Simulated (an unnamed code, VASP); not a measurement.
# Cross-check of AlAg2 (Ag-Al-Ag stack, (100) layers) between VASP and the unnamed code

Wanted: the spread between two codes on one cell, functional and k mesh. Of the first pair: The structure shown is the start of the unnamed-code relaxation below; VASP solves that cell, so the two are compared at the walk's first step.

Calculated with the unnamed code; plane waves, with VASP 6.6.1 beside it; PBEsol.

## Step 1: Set-up

The cell holds 3 atoms: 2 Ag and 1 Al. Its edges and angles: a = 2.864 Å, b = 2.864 Å, c = 31.900 Å, α = 90.0°, β = 90.0°, γ = 90.0°. It derives from AlAg2. Vacuum lies along c. The height across the vacuum is the one that the program set for its solve, not the one typed.

## Step 2: unnamed code: relaxation, PBEsol

The unnamed code runs on its PAW soft_1 files.

The two programs are compared at the cell with which this relaxation starts, whose forces are those of its first step.

Contents of input.yaml:

```yaml
crystal:
  lattice:
    - [2.86378, 0.0, 0.0]
    - [0.0, 2.86378, 0.0]
    - [0.0, 0.0, 15.05]
  atoms:
    - { symbol: Ag, position: [0.0, 0.0, 0.3654485] }
    - { symbol: Al, position: [0.5, 0.5, 0.5] }
    - { symbol: Ag, position: [0.0, 0.0, 0.6345515] }
  periodic: [true, true, false]
kpoints:
  mp_grid: { grid: [8, 8, 1] }
hamiltonian:
  xc: pbesol
  pseudopotentials: { kind: paw, paw: { folder: soft_1 }, xc_functional: pbe }
scf:
  occupations: { method: gaussian, width: 0.1 }
output:
  forces: true
  stress: true
  eigenvalues: true
relax:
  adjacent_minimum: "off"
  f_tol: 0.05
  max_steps: 80
  cell: { stress_2d_tol: 0.02 }
```

Run with:

```sh
> dft run input.yaml --threads 4 --pin off --max-ram 12288MiB --backend cpu --events-out ev --progress --plain --runs-dir out
```

Numbers of over 12 decimals in the logs are rounded to 6 here.

The log of the run:

```text
Warning: crystal.periodic: the lattice vector that does not repeat stood 0.000° off the slab's normal, 15.050 Å along it as the deck builds it. The run solves the slab on a vector along the normal, 31.900 Å long, with every atom where it was (on the deck's vector they left 11.00 Å outside them, and the widest stretch free of ions among them is 2.03 Å). A fractional position that the run reports is one of the run's ce [...]
The last accepted step is kept in <dir> (removed where the run ends without a failure and the disk answers)
crystal.periodic: the lattice vector that does not repeat stood 0.000° off the slab's normal, 15.050 Å along it as the deck builds it. The run solves the slab on a vector along the normal, 31.900 Å long, with every atom where it was (on the deck's vector they left 11.00 Å outside them, and the widest stretch free of ions among them is 2.03 Å). A fractional position that the run reports is one of the run's cell, which [...]
Engine: dft, aarch64-unknown-linux-gnu
Pseudopotentials: kind: paw
Pseudopotential: Ag, paw, valence charge 19, recommended cutoff 420 eV (normal), soft_1/Ag.paw
Pseudopotential: Al, paw, valence charge 3, recommended cutoff 420 eV (normal), soft_1/Al.paw
Functional definition: PBEsol
  exchange = pbesol_x
  correlation = pbesol_c
Crystal: 3 atoms, lattice volume = 261.619 Å³
Basis set: ecut = 420 eV, 5135 PW (Γ), exchange–correlation on 40×40×432 points (8 copies of the dense FFT grid, shifted against one another)
Bands: 25, of which v1, the nominal top of the filled ones, is band 21 counted from 1 (20 counted from 0)
Symmetry: 16 space group operations
Space group: P4/mmm (ITA 123), of the structure as read, at distance tolerance 6.4e-5 Å
k-points: 15 of 64
Non-local potential: Ag, projectors of the file, l = 0: 3, l = 1: 2, l = 2: 2, l = 3: 1
Non-local potential: Al, projectors of the file, l = 0: 2, l = 1: 2, l = 2: 1
PAW form: soft (Blöchl's): semilocal exchange-correlation on the pseudo side does not see the compensation charge
PAW frozen core: Ag, regenerated for the run's functional, and the local potential with it (the file was generated under x = pbe(κ = 0.804, μ = 0.219515), c = pbe(β = 0.066725))
PAW frozen core: Al, regenerated for the run's functional, and the local potential with it (the file was generated under x = pbe(κ = 0.804, μ = 0.219515), c = pbe(β = 0.066725))
PAW one-centre angular grid: Ag, 590 points (default); XC on 64 Gauss nodes
PAW one-centre angular grid: Al, 110 points (default); XC on 64 Gauss nodes
Initial density: superposition of atomic densities (neutral atoms: chi_scale 0, normalization atom)
Initial wavefunctions: pseudopotential atomic-orbital guess
Functional: x = pbesol(κ = 0.804, μ = 0.123457), c = pbesol(β = 0.046)
SCF iter   1: F=—  HF=-15569.394561 eV  |F-HF|=—  |Δ(HF+E_count)|=         —  Δρ=3.49e-2  dr2=6.26e0  ethr=3.10e-3  ⟨swp⟩=14.0  Hψ=2843  notcnv=0
[...]
SCF iter   7: F=-15568.356413 eV  HF=-15568.356413 eV  |F-HF|=2.58e-9  |Δ(HF+E_count)|=   1.04e-8  Δρ=2.17e-7  dr2=3.39e-10  ethr=1.13e-11  ⟨swp⟩=4.8  Hψ=1706  notcnv=0
SCF iter   8: F=-15568.356413 eV  HF=-15568.356413 eV  |F-HF|=5.97e-10  |Δ(HF+E_count)|=   2.08e-9  Δρ=6.37e-8  dr2=2.64e-11  ethr=1.00e-12  ⟨swp⟩=4.1  Hψ=1439  notcnv=0
SCF 5 converged in 8 iterations: F = -15568.356413 eV  dr2 = 2.64e-11
relax step   5: F+E_penalty+E_count = -15568.35641310 eV  Δ(F+E_penalty+E_count) = -8.330e-5 eV  max|allowed force component| = 4.158e-4 eV/Å  Δτ_max = 0.0055 Å  P = +0.071 N/m  Ω = 254.559 Å³  energy of the carried Pulay correction = +4.861e-4 eV  fix = [c, alpha, beta]  reactions: c +0.000 N/m  (8 SCF iters, dr2 threshold 7.25e-9 eV, accepted)
[...]
relax step   6: F+E_penalty+E_count = -15568.35641819 eV  Δ(F+E_penalty+E_count) = -5.088e-6 eV  max|allowed force component| = 1.990e-4 eV/Å  Δτ_max = 0.0029 Å  P = +0.008 N/m  Ω = 254.984 Å³  energy of the carried Pulay correction = +4.565e-4 eV  fix = [c, alpha, beta]  reactions: c +0.000 N/m  (8 SCF iters, dr2 threshold 6.39e-9 eV, accepted)
[...]
relax step   7: F+E_penalty+E_count = -15568.35591568 eV  Δ(F+E_penalty+E_count) = +5.025e-4 eV  max|allowed force component| = 1.095e-4 eV/Å  Δτ_max = 0.0000 Å  P = +0.013 N/m  Ω = 254.984 Å³  fix = [c, alpha, beta]  reactions: c +0.000 N/m  stress off target by 1.30e-2 N/m on what of the cell is left free  SCF on the basis re-selected at this cell (its energy is not comparable with the rows above)  (8 SCF iters)
basis re-selected at this cell: Δ(F+E_penalty+E_count) = +5.025e-4 eV, ΔP = +0.005 N/m vs the last step (what re-selecting the basis moved, of the pressure what is left beyond the Pulay correction that the steps carried, after the strain that the cell walked since its last selection, with what the two solves' SCF thresholds leave and, on support functions, any second-order correction that the steps lacked; it is no m [...]
SCF converged after 8 iterations
Free energy (F): -15568.355916 eV
Harris-Foulkes:  -15568.355916 eV  (|F-HF|=5.64e-11)
Internal energy: -15568.348228 eV  (E = F + TS)
E sigma→0 (E₀):  -15568.352072 eV
Entropy (-TS):   -0.007688 eV (-2.563 meV/atom)
Fermi energy:    -4.597853 eV
--- Per-component energies (eV) ---
  E_band       = -1350.436031
  E_kinetic    = 957.491497
  E_local      = -117438.283107  (includes V_loc(G=0)·N_el)
  E_nonlocal   = 78.488210
  E_hartree    = 58242.237574
  E_xc         = -353.068307
  E_vxc        = -430.478035  (∫ρ·V_xc dr)
  E_paw        = -8231.642648  (= ΣΔE_a)
  E_vpaw       = -1002.130570  (= ΣTr[D̂ρ^β])
  E_aug_tail   = 0.000703  (compensation charges beyond the density's cutoff)
  E_ewald      = 51175.763231
  E_core_change = 0.664619  (= ΣΔE_core)
  E_smearing   = -0.007688  (= −TS)
  E_closure    = -0.000000  (closes the sum)
  Σ components = -15568.355916   (vs F -15568.355916, Δ=0.00e0)
--- Forces (eV/Å), atoms counted from 1 ---
  atom   1  Ag     0.00000000     0.00000000     0.00010949
  atom   2  Al    -0.00000000    -0.00000000     0.00000000
  atom   3  Ag     0.00000000     0.00000000    -0.00010949
  max |Σ_I F_I| component: 1.24e-24 eV/Å
--- 2D stress c σ (N/m, compression-positive) ---
        0.013005      -0.000000       0.000000
       -0.000000       0.013005       0.000000
        0.000000       0.000000       0.000000
  P = ½ c Tr σ = 0.0130 N/m
--- Band table (eV; the first three rows and the last of 15) ---
  k-point 0: bands = [... 17 lower, -8.9367, -8.4328, -8.4250, -6.2419, -4.0807, -0.3519 (-0.3598°), -0.0633, 0.6753]
  k-point 1: bands = [... 17 lower, -8.8275, -8.5670, -8.5582, -5.8844, -3.6110, -0.0809 (-0.0879°), 0.2378, 0.3384]
  k-point 2: bands = [... 17 lower, -8.8627, -8.8326, -8.4783, -5.0214, -2.5171, -2.4207, 0.7186, 1.1339]
  k-point 14: bands = [... 17 lower, -7.7297, -4.6350, -4.6350, -2.6070, -2.5079, -1.2249, -1.2249, 1.3535]
  ° read free of the cell's end (the report's vacuum.weakly_bound_levels)
--- Relaxed structure (6 steps of the walk, 6 accepted, 1 SCFs on fresh bases) ---
  F+E_penalty+E_count = -15568.35591568 eV   max|allowed force component| = 1.095e-4 eV/Å   (the final SCF, on the basis selected at the relaxed cell)
  cell:  # Å, volume = 254.9842 Å³
    - [2.827231, 0, 0.0]
    - [0, 2.827231, 0.0]
    - [0.0, 0.0, 31.900000]
  atoms:
    - { symbol: Ag, position: [0, 0, 0.178240] }
    - { symbol: Al, position: [0.5, 0.5, 0.235893] }
    - { symbol: Ag, position: [0, 0, 0.293547] }
```

Wall time 15 s (4 threads of Arm Neoverse V1, shared host); peak memory 0.52 GiB.

The column dr2 measures how far the density is from self-consistency, as an energy; F and HF (Harris–Foulkes) agree once it is small.

## Step 3: VASP: single point, PBEsol, start cell, pair 1

The same cell, functional, mesh and smearing now go to VASP, with its own data sets.

Lines of VASP's logs that name or quote its potential files are left out.

Contents of INCAR:

```
SYSTEM = AlAg2
PREC = Accurate
ENCUT = 400
EDIFF = 1E-06
NELM = 120
ISMEAR = 0
SIGMA = 0.1
LREAL = .FALSE.
ALGO = Normal
GGA = PS
NBANDS = 18
LASPH = .TRUE.
LORBIT = 11
LWAVE = .FALSE.
LCHARG = .FALSE.
ISIF = 2
LDIPOL = .TRUE.
IDIPOL = 3
DIPOL = 0.5 0.5 0.236
LVHAR = .TRUE.
GGA_COMPAT = .FALSE.
NELMDL = -8
KPAR = 2
```

Contents of POSCAR:

```
AlAg2
1.0
    2.8637800000      0.0000000000      0.0000000000
    0.0000000000      2.8637800000      0.0000000000
    0.0000000000      0.0000000000     31.9000000000
Ag Al
2 1
Direct
    0.0000000000      0.0000000000      0.1724137931
    0.0000000000      0.0000000000      0.2993730408
    0.5000000000      0.5000000000      0.2358934169
```

Contents of KPOINTS:

```
Automatic mesh
0
Gamma
8 8 1
0 0 0
```

The projector-augmented-wave data sets are Ag and Al (PBE family, release 64).

Run with:

```sh
> mpirun -np 2 vasp_std
```

The log of the run:

```text
[banner, memory and clock lines left out]
running    2 mpi-ranks, on    1 nodes
 distrk:  each k-point on    1 cores,    2 groups
 distr:  one band on    1 cores,    1 groups

 POSCAR found type information on POSCAR AgAl
 POSCAR found :  2 types and       3 ions
|                                                                             |
|               ----> ADVICE to this user running VASP <----                  |
|                                                                             |
|     You enforced a specific xc type in the INCAR file but a different       |
|     [... a line on the potential file left out ...]
|     I HOPE YOU KNOW WHAT YOU ARE DOING!                                     |
|                                                                             |

 LDA part: xc-table for (Slater+PW92), standard interpolation
 POSCAR, INCAR and KPOINTS ok, starting setup
 FFT: planning ... GRIDC
 FFT: planning ... GRID_SOFT
 FFT: planning ... GRID
 WAVECAR not read
 entering main loop
       N       E                     dE             d eps       ncg     rms          rms(c)
DAV:   1     0.136239104229E+03    0.13624E+03   -0.77237E+03   548   0.821E+02
DAV:   2    -0.551493654799E+01   -0.14175E+03   -0.13487E+03   758   0.185E+02
DAV:   3    -0.108892515119E+02   -0.53743E+01   -0.53372E+01   590   0.438E+01
DAV:   4    -0.109617532783E+02   -0.72502E-01   -0.72451E-01   822   0.529E+00
DAV:   5    -0.109626069034E+02   -0.85363E-03   -0.85357E-03   728   0.434E-01
DAV:   6    -0.109626379987E+02   -0.31095E-04   -0.31095E-04   838   0.680E-02
DAV:   7    -0.109626389478E+02   -0.94913E-06   -0.94913E-06   682   0.792E-03
DAV:   8    -0.109626390081E+02   -0.60290E-07   -0.60278E-07   572   0.179E-03    0.719E+00
DAV:   9    -0.982198934446E+01    0.11406E+01   -0.54173E+00   572   0.230E+01    0.462E+00
DAV:  10    -0.978913832709E+01    0.32851E-01   -0.25903E-01   570   0.418E+00    0.252E+00
DAV:  11    -0.976896196915E+01    0.20176E-01   -0.51577E-02   606   0.145E+00    0.327E-01
DAV:  12    -0.976651048156E+01    0.24515E-02   -0.99995E-03   650   0.960E-01    0.113E-01
DAV:  13    -0.976645531856E+01    0.55163E-04   -0.89163E-04   682   0.161E-01    0.547E-02
DAV:  14    -0.976650350869E+01   -0.48190E-04   -0.45322E-05   660   0.385E-02    0.203E-02
DAV:  15    -0.976655222971E+01   -0.48721E-04   -0.50854E-05   590   0.315E-02    0.126E-02
DAV:  16    -0.976661772905E+01   -0.65499E-04   -0.17837E-05   560   0.209E-02    0.632E-03
DAV:  17    -0.976666547811E+01   -0.47749E-04   -0.29250E-05   576   0.187E-02    0.647E-03
DAV:  18    -0.976673744831E+01   -0.71970E-04   -0.45177E-06   454   0.832E-03    0.193E-03
DAV:  19    -0.976676059510E+01   -0.23147E-04   -0.62405E-07   462   0.288E-03    0.152E-03
DAV:  20    -0.976678443635E+01   -0.23841E-04   -0.13234E-06   426   0.222E-03    0.470E-04
DAV:  21    -0.976678757695E+01   -0.31406E-05   -0.35671E-08   424   0.845E-04    0.218E-04
DAV:  22    -0.976679041499E+01   -0.28380E-05   -0.49459E-08   374   0.618E-04    0.115E-04
DAV:  23    -0.976679074853E+01   -0.33353E-06   -0.36123E-09   398   0.276E-04
   1 F= -.97667907E+01 E0= -.97649230E+01  d E =-.373551E-02
```

Parts of OUTCAR (step 3):

```text
ion  position               nearest neighbor table
   1  0.000  0.000  0.172-   3 2.86   3 2.86   3 2.86   3 2.86
   2  0.000  0.000  0.299-   3 2.86   3 2.86   3 2.86   3 2.86
   3  0.500  0.500  0.236-   1 2.86   1 2.86   1 2.86   1 2.86   2 2.86   2 2.86   2 2.86   2 2.86

  LATTYP: Found a simple tetragonal cell.
 ALAT       =     2.8637800000
 C/A-ratio  =    11.1391238154

 Subroutine GETGRP returns: Found 16 space group operations
 (whereof  8 operations were pure point group operations)

The static configuration has the point symmetry C_4v.
 The point group associated with its full space group is D_4h.

 Found     15 irreducible k-points:

   k-points           NKPTS =     15   k-points in BZ     NKDIM =     15   number of bands    NBANDS=     18

   dimension x,y,z NGX =    20 NGY =   20 NGZ =  210
   dimension x,y,z NGXF=    40 NGYF=   40 NGZF=  420

   ENCUT  =  400.0 eV  29.40 Ry    5.42 a.u.   4.67  4.67 52.02*2*pi/ulx,y,z

   NELECT =      25.0000    total number of electrons

 k-points in reciprocal lattice and weights: Automatic mesh
   0.00000000  0.00000000  0.00000000       0.016
   0.12500000  0.00000000  0.00000000       0.062
   0.25000000  0.00000000  0.00000000       0.062
   0.37500000  0.00000000  0.00000000       0.062
   0.50000000  0.00000000  0.00000000       0.031
   0.12500000  0.12500000  0.00000000       0.062
   0.25000000  0.12500000  0.00000000       0.125
   0.37500000  0.12500000  0.00000000       0.125
   0.50000000  0.12500000  0.00000000       0.062
[...]
0.50000000  0.37500000  0.00000000       0.062
   0.50000000  0.50000000  0.00000000       0.016

 dipolmoment           0.000000      0.000000     -0.000001 electrons x Angstroem

 average (electrostatic) potential at core
       1 -81.2593       2 -81.2593       3 -82.6645

 E-fermi :  -2.1989

 k-point     1 :       0.0000    0.0000    0.0000
  band No.  band energies     occupation
    ...
      9      -6.0416      2.00000
     10      -6.0416      2.00000
     11      -5.5640      2.00000
     12      -5.5614      2.00000
     13      -3.7528      2.00000
     14      -1.7379      0.00000
     15       2.0461      0.00000
     16       2.4151      0.00000
     17       2.5911      0.00000
     18       3.0605      0.00000

 k-point     2 :       0.1250    0.0000    0.0000
  band No.  band energies     occupation
    ...
      9      -6.0792      2.00000
     10      -6.0241      2.00000
     11      -5.6849      2.00000
     12      -5.6816      2.00000
     13      -3.4366      2.00000
     14      -1.2837      0.00000
     15       2.3040      0.00000
     16       2.7044      0.00000
     17       2.8698      0.00000
     18       2.9054      0.00000

 k-point     3 :       0.2500    0.0000    0.0000
  band No.  band energies     occupation
    ...
      9      -5.9959      2.00000
     10      -5.9541      2.00000
     11      -5.9440      2.00000
     12      -5.7949      2.00000
     13      -2.6157      2.00000
     14      -0.1283      0.00000
     15      -0.0614      0.00000
     16       3.0752      0.00000
     17       3.5681      0.00000
     18       3.7210      0.00000

  Total       -2.4835936     -2.4835936     -2.4108403      0.0000000      0.0000000     -0.0000000
  in kB      -15.2097169    -15.2097169    -14.7641700      0.0000000      0.0000000     -0.0000000
  external PRESSURE =     -15.0612013 kB  Pullay stress =       0.0000000 kB

  energy-cutoff  :      400.00
  volume of cell :      261.62
      direct lattice vectors                 reciprocal lattice vectors
     2.863780000  0.000000000  0.000000000     0.349188834  0.000000000  0.000000000
     0.000000000  2.863780000  0.000000000     0.000000000  0.349188834  0.000000000
     0.000000000  0.000000000 31.900000000     0.000000000  0.000000000  0.031347962

 POSITION                                       TOTAL-FORCE (eV/Angst)
 -----------------------------------------------------------------------------------
      0.00000      0.00000      5.50000         0.000000     -0.000000      0.571801
      0.00000      0.00000      9.55000         0.000000      0.000000     -0.571801
      1.43189      1.43189      7.52500         0.000000     -0.000000     -0.000000
 -----------------------------------------------------------------------------------
    total drift:                                0.000000      0.000000     -0.000085

  FREE ENERGIE OF THE ION-ELECTRON SYSTEM (eV)
  ---------------------------------------------------
  free  energy   TOTEN  =        -9.7667907485 eV

  energy  without entropy=       -9.7630552337  energy(sigma->0) =       -9.76492299

 vacuum level on the upper side and lower side of the slab         2.527         2.527

 total charge
# of ion       s       p       d       tot
------------------------------------------
    1        0.424   0.265   9.139   9.827
    2        0.424   0.265   9.139   9.827
    3        0.414   0.317   0.000   0.731
--------------------------------------------------
tot          1.262   0.846  18.278  20.386

[... 3 further parts left out ...]
```

This run has no spin polarisation. Its electron count is odd, so without a moment it is a metal by construction.

## Step 4: Differences

Known differences besides the potentials themselves: the unnamed code cuts the interaction across the vacuum, VASP repeats the sheet with a dipole correction (LDIPOL); the data sets hold 41 valence electrons in the unnamed code (on its PAW soft_1 files) and 25 in VASP; the cutoff is 420 eV in the unnamed code and 400 eV in VASP; the unnamed code makes its cores anew for this functional, VASP keeps those of its PBE data sets. Total energies have different zeros and are not compared.

Forces (eV/Å; atoms numbered as in POSCAR):

```tsv
atom	unnamed code x, y, z	VASP x, y, z
Ag1	0.000, 0.000, 0.576	0.000, 0.000, 0.572
Ag2	0.000, 0.000, -0.576	0.000, 0.000, -0.572
Al3	0.000, 0.000, 0.000	0.000, 0.000, 0.000
```

The forces differ by 2.1 meV/Å r.m.s., which is 0.8 % of the r.m.s. force of 0.270 eV/Å (both taken over all components). Where the cell holds vacuum, a pressure given here is an average over it and none of the material.

## Step 5: unnamed code: relaxation, PBEsol

This run makes the geometry at which the two programs are then compared.

The structure compared here is the end of the unnamed-code relaxation.

This is the run of step 2 again, met here at its other cell.

(Part 1 of 2 ends here.)

[Lines on the potential files, build, host, timing and source positions are cut from VASP's logs without a mark.]

[Logs are printed without paths, hosts, clocks, repeated set-up lines and the standing remarks that a program may print on its own settings, such as how far it seeks lower states.]

[Hosts, paths, dates, database ids (printed as entryN), source tags and the programs' standing remarks are cut or masked in the printed files.]
